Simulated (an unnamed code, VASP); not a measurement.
# Cross-check of WSeS between VASP and the unnamed code, part 3 of 3

Aim: how closely do two programs agree when they are given the same cell, functional and k mesh? The cell is taken from a series of runs on this material, whose earlier steps may have relaxed, scaled, displaced or heated it; both programs get it as it stands.

VASP 6.6.1 and the unnamed code.

So far: Set-up; the unnamed code: zone-centre phonons, PBEsol, pair 1; VASP: zone-centre phonons, PBEsol, pair 1; Comparison.

## Step 5: VASP: zone-centre phonons, PBEsol, pair 2

Level of this step: PBEsol, no spin polarisation; plane waves and PAW (W, S, Se) (VASP).

Second derivatives magnify differences that forces hide, and they need a tight electronic threshold.

INCAR

```
SYSTEM = WSeS
PREC = Accurate
ENCUT = 600
EDIFF = 1E-08
NELM = 120
ISMEAR = 0
SIGMA = 0.01
LREAL = .FALSE.
ALGO = Normal
GGA = PS
NBANDS = 15
LASPH = .TRUE.
LORBIT = 11
LWAVE = .FALSE.
LCHARG = .FALSE.
ISIF = 2
LDIPOL = .TRUE.
IDIPOL = 3
DIPOL = 0.5 0.5 0.328
LVHAR = .TRUE.
IBRION = 8
GGA_COMPAT = .FALSE.
EFERMI = MIDGAP
NELMDL = -8
KPAR = 2
```

POSCAR

```
WSeS
1.0
    3.1428562941      0.0000000000      0.0000000000
   -1.5714281470      2.7773401950      0.0000000000
    0.0000000000      0.0000000000     30.4000000000
W S Se
1 1 1
Direct
    0.3342013127      0.6684026254      0.3297512435
    0.6661604984      0.3323209967      0.3805835589
    0.6663048556      0.3326097112      0.2732178291
```

KPOINTS

```
Automatic mesh
0
Gamma
12 12 1
0 0 0
```

Potentials, in the order of the species: W, S and Se (PBE family, release 64).

Command:

```console
$ mpirun -np 2 vasp_std
```

Numbers of over 12 decimals in the logs are rounded to 6 here.

Output:

```text
[banner, memory and clock lines left out]
running    2 mpi-ranks, on    1 nodes
[...]
[... a notice as in an earlier step ...]

 LDA part: xc-table for (Slater+PW92), standard interpolation
 POSCAR, INCAR and KPOINTS ok, starting setup
[...]
entering main loop
       N       E                     dE             d eps       ncg     rms          rms(c)
DAV:   1     0.143989257964E+03    0.14399E+03   -0.61431E+03  1290   0.947E+02
DAV:   2    -0.732934024397E+01   -0.15132E+03   -0.14051E+03  2289   0.164E+02
DAV:   3    -0.250707610852E+02   -0.17741E+02   -0.17604E+02  1829   0.716E+01
DAV:   4    -0.254288265773E+02   -0.35807E+00   -0.35665E+00  1705   0.128E+01
[...]
DAV:  30    -0.242623570593E+02   -0.65427E-07    0.27534E-10  1324   0.673E-05    0.253E-05
DAV:  31    -0.242623570887E+02   -0.29370E-07    0.50501E-10  1247   0.399E-05    0.161E-05
DAV:  32    -0.242623570963E+02   -0.76254E-08    0.60692E-10  1331   0.208E-05
   1 F= -.24262357E+02 E0= -.24262357E+02  d E =0.000000E+00
[...]
RMM:  11    -0.686186898614E-01    0.55122E-07   -0.18097E-08  2407   0.403E-05    0.211E-06
RMM:  12    -0.686187016641E-01   -0.11803E-07   -0.14813E-08  2266   0.341E-05    0.125E-06
RMM:  13    -0.686186955866E-01    0.60775E-08    0.81772E-09  2180   0.341E-05    0.574E-07
 first order change of Fermi-energy   0.35470E+00
 force on displaced ion       3 direction 2 :  -0.000  -9.245  -0.273
 Linear response progress:
  Degree of freedom:   9/  9
       N       E                     dE             d eps       ncg     rms          rms(c)
RMM:   1    -0.151461064660E+00   -0.15146E+00    0.65150E-02  3677   0.203E+00
RMM:   2    -0.130308715448E+00    0.21152E-01   -0.13514E-02  2255   0.714E-01    0.337E-01
RMM:   3    -0.125686924372E+00    0.46218E-02   -0.15011E-02  2308   0.439E-01    0.247E-01
RMM:   4    -0.124579470790E+00    0.11075E-02   -0.10366E-03  2110   0.157E-01    0.165E-01
[...]
RMM:  25    -0.125182070115E+00   -0.18957E-07   -0.46424E-08  1914   0.306E-05    0.359E-07
RMM:  26    -0.125182093320E+00   -0.23205E-07   -0.49091E-08  2056   0.307E-05    0.203E-07
RMM:  27    -0.125182095843E+00   -0.25231E-08   -0.49277E-08  1743   0.304E-05    0.721E-08
 first order change of Fermi-energy   0.26673E+00
 force on displaced ion       3 direction 3 :  -0.000  -0.276 -18.913
 Linear response finished
```

Parts of OUTCAR (step 5):

```text
  Total        1.5781904      0.1777495     -0.0489025      0.0000000      0.0001703      0.0000000
  in kB        9.5289006      1.0732275     -0.2952665      0.0000000      0.0010282      0.0000000
  external PRESSURE =       3.4356205 kB  Pullay stress =       0.0000000 kB

 POSITION                                       TOTAL-FORCE (eV/Angst)
 -----------------------------------------------------------------------------------
      0.00000      1.85638     10.02444         0.000000      0.001861      0.013853
      1.57143      0.92297     11.56974        -0.000000     -0.000944     -0.020572
      1.57143      0.92377      8.30582        -0.000000     -0.000918      0.006719
 -----------------------------------------------------------------------------------
    total drift:                               -0.000000      0.000266      0.000030

[... 2 further parts left out ...]
```

## Step 6: unnamed code: zone-centre phonons, PBEsol, pair 2

The same cell, functional and mesh now go to the unnamed code, which takes its cutoff from its data sets.

The cell is taken from a series of runs on this material, whose earlier steps may have relaxed, scaled, displaced or heated it; both programs get it as it stands.

input.yaml

```yaml
crystal:
  lattice:
    - [3.1428562941, 0.0, 0.0]
    - [-1.571428147, 2.777340195, 0.0]
    - [0.0, 0.0, 30.4]
  atoms:
    - { symbol: W, position: [0.3342013127, 0.6684026254, 0.3297512435] }
    - { symbol: S, position: [0.6661604983, 0.3323209967, 0.3805835589] }
    - { symbol: Se, position: [0.6663048556, 0.3326097112, 0.2732178291] }
  periodic: [true, true, false]
kpoints:
  mp_grid: { grid: [12, 12, 1] }
hamiltonian:
  xc: pbesol
  pseudopotentials: { kind: paw, paw: { folder: soft_1 }, xc_functional: pbe }
scf:
  occupations: { method: fixed }
output:
  eigenvalues: true
phonons:
  method: dfpt
```

Command:

```console
$ dft run input.yaml --threads 4 --pin off --max-ram 16384MiB --backend cpu --events-out ev --progress --plain --runs-dir out
```

Output:

```text
zone centre: on kpoints.mp_grid the ground state, and the responses unless they are solved on pairs of k-points, stand on 43 of the mesh's 144 k-points, reduced under 2 symmetry operations, with k and −k counted as one. Each operation leaves every solved displacement unchanged or reverses it
[...]
Crystal: 3 atoms, lattice volume = 265.355 Å³
[...]
k-point 2: bands = [... 14 lower, -7.6778, -6.8945, -6.8726, -5.9270, -3.2682, -2.5072, -2.3987, -1.5435]
  k-point 42: bands = [... 14 lower, -9.0514, -8.6801, -7.3626, -6.0018, -3.1620, -2.1858, -1.8596, -0.3984]
  ° read free of the cell's end (the report's vacuum.weakly_bound_levels)
[...]
ASR residual: 1.182e-4 → 0.000e0 eV/Å²; symmetrization residual: 5.885e-6 eV/Å²
  ASR residual per site (eV/Å²): 1.18e-4 9.94e-5 8.76e-5
  Γ frequencies (cm⁻¹): 0.00 0.00 0.00 202.37 204.52 281.70 331.94 336.24 422.90
[...]
[key lines of the parts left out:]
SCF converged after 14 iterations
Free energy (F): -16568.870353 eV
Fermi energy:    -5.420058 eV
```

Wall time 90 s (4 threads of Arm Neoverse V1, shared host); peak memory 1.2 GiB.

## Step 7: Differences

What differs besides the data sets and the points named for the pairs above, as far as they apply: the data sets hold 36 valence electrons in the unnamed code (on its PAW soft_1 files) and 18 in VASP. Total energies have different zeros and are not compared.

Compared:

```csv
quantity,unnamed code,VASP,difference
frequency 1 of the sorted lists (cm⁻¹),0.0,-27.0,+27.0
```

That frequency is where the two lists differ most. Here are all the zone-centre modes by rising frequency (cm⁻¹; imaginary ones negative). Three are rigid translations and should lie at zero:

```csv
program,modes
unnamed code,"0.0, 0.0, 0.0, 202.4, 204.5, 281.7, 331.9, 336.2, 422.9"
VASP,"-27.0, 0.0, 0.0, 203.2, 205.4, 285.7, 333.8, 338.1, 443.8"
```

Not compared: the zone-centre modes one by one (VASP has an acoustic mode far from zero). Where the cell holds vacuum, a pressure given here is an average over it and none of the material.

## Step 8: What came out

- difference in frequency 1 of the sorted lists (zone-centre phonons, PBEsol, pair 1): 27 cm⁻¹
- difference in frequency 1 of the sorted lists (zone-centre phonons, PBEsol, pair 2): 27 cm⁻¹

In words: The difference in frequency 1 of the sorted lists is 27 cm⁻¹ (zone-centre phonons, PBEsol, pair 1). The data sets hold unlike numbers of valence electrons (36 in the unnamed code and 18 in VASP), so part of the differences may come from the potentials. What causes the difference of the zone-centre phonons, PBEsol, pair 1 pair stays open here. What causes the difference of the zone-centre phonons, PBEsol, pair 2 pair stays open here. 1 further pair of this series is not shown here. How closely two codes agree says nothing of how well the functional describes the real material.

## Rerun: the dipole correction in a response run

The input of VASP's phonon run in step 5 combines linear response (IBRION = 8) with the dipole correction (LDIPOL). VASP doesn't warn of that, but in this version the combination can spoil the modes that move atoms along the normal. The modes show it: a free slab can be moved in any direction at no cost, so three of them must be zero, yet only two lie within 10 cm⁻¹ of zero.

The rerun leaves the dipole correction out. Changes to INCAR:

```diff
-LDIPOL = .TRUE.
-IDIPOL = 3
-DIPOL = 0.5 0.5 0.328
-LVHAR = .TRUE.
-KPAR = 2
+KPAR = 8
```

KPAR shares the k points among the ranks. The runs of the test:

| run | LDIPOL |
| --- | --- |
| first run | on |
| rerun | off |
| finite displacements | on |

The modes in cm⁻¹, with imaginary ones negative and each column sorted, so that a row need not be the same vibration throughout:

| no. | first run | rerun | finite displacements | unnamed code, unchanged |
| --- | --- | --- | --- | --- |
| 1 | -27.0 | 0.0 | 0.0 | 0.0 |
| 2 | 0.0 | 0.0 | 0.0 | 0.0 |
| 3 | 0.0 | 0.0 | 0.0 | 0.0 |
| 4 | 203.2 | 203.2 | 203.2 | 202.4 |
| 5 | 205.4 | 205.4 | 205.4 | 204.5 |
| 6 | 285.7 | 283.9 | 283.9 | 281.7 |
| 7 | 333.8 | 333.8 | 333.8 | 331.9 |
| 8 | 338.1 | 338.1 | 338.1 | 336.2 |
| 9 | 443.8 | 425.9 | 426.0 | 422.9 |

Finite displacements (IBRION = 6) are an independent check, and do work with the dipole correction. Row by row, the rerun and that check differ by at most 0.1 cm⁻¹. The first run was on 2 MPI ranks of Intel Xeon Platinum 8488C (Sapphire Rapids), shared host. The new runs used another build of VASP 6.6.1, on 8 MPI ranks of AMD EPYC (Zen 4) in a virtual machine, shared host.

Other runs of this study shared this setting, and were rerun too (modes are numbered from the lowest):

| run | quantity | first | rerun |
| --- | --- | --- | --- |
| PBEsol phonon run, first cell vector 3.175 Å | mode 1 (cm⁻¹) | -26.9 | 0.0 |
|  | mode 9 (cm⁻¹) | 443.8 | 425.8 |

Row by row, the first run and the rerun differ most at no. 1 (-27.0 against 0.0 cm⁻¹) and no. 9 (443.8 against 425.9 cm⁻¹). Row by row, the rerun and the unnamed code differ by at most 3.1 cm⁻¹. These values supersede the first ones. Other numbers and conclusions above still rest on the first settings, and may be off too.

[Lines on the potential files, build, host, timing and source positions are cut from VASP's logs without a mark.]

[Logs are printed without paths, hosts, clocks, repeated set-up lines and the standing remarks that a program may print on its own settings, such as how far it seeks lower states.]

[Hosts, paths, dates, database ids (printed as entryN), source tags and the programs' standing remarks are cut or masked in the printed files.]

[VASP runs that did not converge can be left out without a line of their own.]
